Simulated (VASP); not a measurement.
# ZrS₂: G0W0 on PBE, by volume over the given one and cell

ZrS₂, P-3m1 (no. 164), 3 atoms in the cell. PBE, GW; PAW potentials Zr_sv_GW, S_GW (PBE set).

| Volume over the given one | Cell | Quasiparticle gap on the mesh (eV) | Gap of the starting point on the mesh (eV) | Quasiparticle gap at the zone centre (eV) | Starting gap at the zone centre (eV) | Correction of the gap between the band edges on the mesh (eV) | Time (s) |
|---|---|---|---|---|---|---|---|
| 0.94 | scale = 0.94 | 2.22 | 1.22 | 2.77 | 1.60 | 1.00 | 89 |
| 0.97 | scale = 0.97 | 2.25 | 1.23 | 2.78 | 1.59 | 1.02 | 81 |
| 1 | as given | 2.27 | 1.23 | 2.78 | 1.58 | 1.04 | 89 |
| 1.03 | scale = 1.03 | 2.29 | 1.23 | 2.77 | 1.56 | 1.06 | 97 |

Limits: the mesh is coarse: neither the gap nor the screening is converged.

## Input of the first row

INCAR.step1:
```
ALGO = Normal
EDIFF = 1E-8
ENCUT = 400
GGA = PE
ISMEAR = 0
KPAR = 2
LASPH = True
LCHARG = False
LREAL = False
LWAVE = True
NELM = 150
PREC = Accurate
SIGMA = 0.05
```

INCAR.step2, as INCAR.step1 but for:
```
- ALGO = Normal
- NELM = 150
+ ALGO = Exact
+ ISTART = 1
+ LOPTICS = True
+ NBANDS = 236
+ NELM = 1
```

INCAR.step3:
```
ALGO = EVGW0
ENCUT = 400
ENCUTGW = 130
GGA = PE
ISMEAR = 0
ISTART = 1
KPAR = 2
LASPH = True
LCHARG = False
LREAL = False
LWAVE = False
NBANDS = 236
NBANDSGW = 16
NELMGW = 1
NOMEGA = 48
PREC = Accurate
PRECFOCK = Fast
SIGMA = 0.05
```

KPOINTS:
```
k-points
0
Gamma
  3 3 2
```

POSCAR:
```
ZrS2
1.0
    3.6160270677      0.0000000000      0.0000000000
   -1.8080135339      3.1315713014      0.0000000000
    0.0000000000      0.0000000000      5.9177551207
Zr S
1 2
Direct
    0.0000000000      0.0000000000      0.0000000000
    0.3333333333      0.6666666667      0.2379099700
    0.6666666667      0.3333333333      0.7620900300
```

Commands (each step's output is kept before the next begins):
```
cat potpaw_PBE.64/Zr_sv_GW/POTCAR potpaw_PBE.64/S_GW/POTCAR > POTCAR
cp INCAR.step1 INCAR
mpirun -np 4 vasp_std > vasp.out
cp INCAR.step2 INCAR
mpirun -np 4 vasp_std > vasp.out
cp INCAR.step3 INCAR
mpirun -np 4 vasp_std > vasp.out
```

VASP 6.6.1 took 89 s on 4 cores (AMD EPYC 7R43 (Zen 3)), a shared host.

Checking the settings:

There is a warning in the output of some of the VASP runs behind these results:

```
Automatic setting of frequency mesh for GW failed. Frequency mesh
properly not suitable for determining QP energies. Consider
increasing number of kpoints.
```

The frequency grid is too coarse. The warning speaks of k-points, but it appears when OMEGAMAX/NOMEGA is more than about half the Kohn–Sham gap, and a denser frequency grid ends it on the same k mesh.

Each run in the table below was done again with the change shown and all else as before, and then once more to test whether that is enough. The warning no longer appears. No other runs are compared here.

| run | change | quantity | first run | second run | third run |
| --- | --- | --- | --- | --- | --- |
| ZrS2, PBE, 3×3×2 mesh, input cell of 24.48 Å³ per atom | NOMEGA 48 → 96, OMEGAMAX default → 30, then NOMEGA 192 | quasiparticle gap (eV) | 2.29 | 2.11 | 2.08 |
| ZrS2, PBE, 3×3×2 mesh, input cell of 23.76 Å³ per atom | NOMEGA 48 → 96, OMEGAMAX default → 30, then NOMEGA 192 | quasiparticle gap (eV) | 2.27 | 2.10 | 2.07 |
| ZrS2, PBE, 3×3×2 mesh, input cell of 23.05 Å³ per atom | NOMEGA 48 → 96, OMEGAMAX default → 30, then NOMEGA 192 | quasiparticle gap (eV) | 2.25 | 2.08 | 2.05 |

The first change moves the values by up to 0.18 eV, and the next by up to 0.03 eV, which is a guide to the uncertainty that this setting still leaves. The k mesh, the bands and the response cutoff are unchanged, so this says nothing about their convergence.

All runs used VASP 6.6.1, the later ones in a build with local bug fixes that don't change this comparison. The second runs took 117 s to 171 s each on one core of an Intel Xeon, on a shared host.
